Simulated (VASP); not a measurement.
Set up this calculation in VASP 6.6.1, as the native input.

- Task: G0W0 quasiparticle levels
- Functional: r2SCAN
- Potentials or basis: VASP PAW PBE potentials, release 64 (Tl_d_GW, Br_GW)
- Cutoff: 500 eV
- k mesh: 4 × 4 × 4
- Occupations: gaussian, width 0.01 eV
- Spin: no spin polarisation
- Dipole correction: no
- GW scheme: G0W0
- GW iterations: 1
- Cutoff of the response function: 150
- Frequency points: 48
- Empty bands: 84
- Further INCAR settings: ALGO = EVGW0; EDIFF = 1e-08; NBANDS = 95

The system is TlBr.

```
Tl Br
1.0
     3.99491    0.00000    0.00000
     0.00000    3.99491    0.00000
     0.00000    0.00000    3.99491
Tl Br
1 1
Direct
  0.00000 0.00000 0.00000
  0.50000 0.50000 0.50000
```

One way to write it, as run:

POSCAR

```
TlBr
1.0
    3.9949064786      0.0000000000      0.0000000000
    0.0000000000      3.9949064786      0.0000000000
    0.0000000000      0.0000000000      3.9949064786
Tl Br
1 1
Direct
    0.0000000000      0.0000000000      0.0000000000
    0.5000000000      0.5000000000      0.5000000000
```

INCAR.step1

```
ALGO = Normal ; EDIFF = 1E-8
ENCUT = 500 ; ISMEAR = 0
LASPH = True ; LCHARG = False
LMIXTAU = True ; LREAL = False
LWAVE = True ; METAGGA = R2SCAN
NELM = 80 ; PREC = Accurate
SIGMA = 0.01
```

INCAR.step2

```
ALGO = Exact ; EDIFF = 1E-8
ENCUT = 500 ; ISMEAR = 0
ISTART = 1 ; LASPH = True
LCHARG = False ; LMIXTAU = True
LOPTICS = True ; LREAL = False
LWAVE = True ; METAGGA = R2SCAN
NBANDS = 95 ; NELM = 1
PREC = Accurate ; SIGMA = 0.01
```

INCAR.step3

```
ALGO = EVGW0 ; EDIFF = 1E-8
ENCUT = 500 ; ENCUTGW = 150.0
ISMEAR = 0 ; ISTART = 1
LASPH = True ; LCHARG = False
LMIXTAU = True ; LREAL = False
LWAVE = False ; METAGGA = R2SCAN
NBANDS = 95 ; NBANDSGW = 19
NELMGW = 1 ; NOMEGA = 48
PREC = Accurate ; PRECFOCK = Fast
SIGMA = 0.01
```

KPOINTS

```
k-points
0
Gamma
  4 4 4
```

Potentials or basis: VASP PAW PBE potentials, release 64 (Tl_d_GW, Br_GW).

Command:

```sh
$ cat potpaw_PBE.64/Tl_d_GW/POTCAR potpaw_PBE.64/Br_GW/POTCAR > POTCAR
$ cp INCAR.step1 INCAR
$ mpirun -np 1 vasp_std > vasp.out
$ cp INCAR.step2 INCAR
$ mpirun -np 1 vasp_std > vasp.out
$ cp INCAR.step3 INCAR
$ mpirun -np 1 vasp_std > vasp.out
```

Results of the run:

```
Band gap on the k mesh, mean-field level : 2.33 eV, direct
Quasiparticle gap                        : 3.70 eV
Least direct quasiparticle gap           : 3.70 eV
```

Caveat: screening cutoff and mesh are small and nothing is extrapolated, so the quasiparticle values aren't converged; spin-orbit coupling is left out, which moves the levels of the heavy elements.

Run time: 18 min on 1 thread of Intel Xeon 8259CL, on a shared host, peak memory 0.88 GiB.

Checking the settings:

The output of the VASP run above holds a warning:

```
Automatic setting of frequency mesh for GW failed. Frequency mesh
properly not suitable for determining QP energies. Consider
increasing number of kpoints.
```

The frequency grid, with NOMEGA = 48 and OMEGAMAX left to VASP, is too coarse for a Kohn–Sham gap of 2.33 eV. The warning speaks of k-points, but it appears when OMEGAMAX/NOMEGA is more than about half the Kohn–Sham gap, and a denser frequency grid ends it on the same k mesh.

So the calculation was run again with these lines in the INCAR, all else as before:

```
NOMEGA = 96
OMEGAMAX = 30
```

The warning no longer appears. A third run, with NOMEGA = 192, tests whether that is enough.

|  | first run | second run | third run |
| --- | --- | --- | --- |
| quasiparticle gap (eV) | 3.70 | 3.13 | 3.12 |

The coarse grid made the gap 0.57 eV wider than the second run's. Refining further moves it by only 0.01 eV, so about 3.12 eV is the value to keep from these settings. The k mesh, the bands and the response cutoff are unchanged, so this says nothing about their convergence.

All runs used VASP 6.6.1, the later ones in a build with local bug fixes that don't change this comparison. The second took 9.0 min on one core of an Intel Xeon Platinum 8375C, on a shared host.
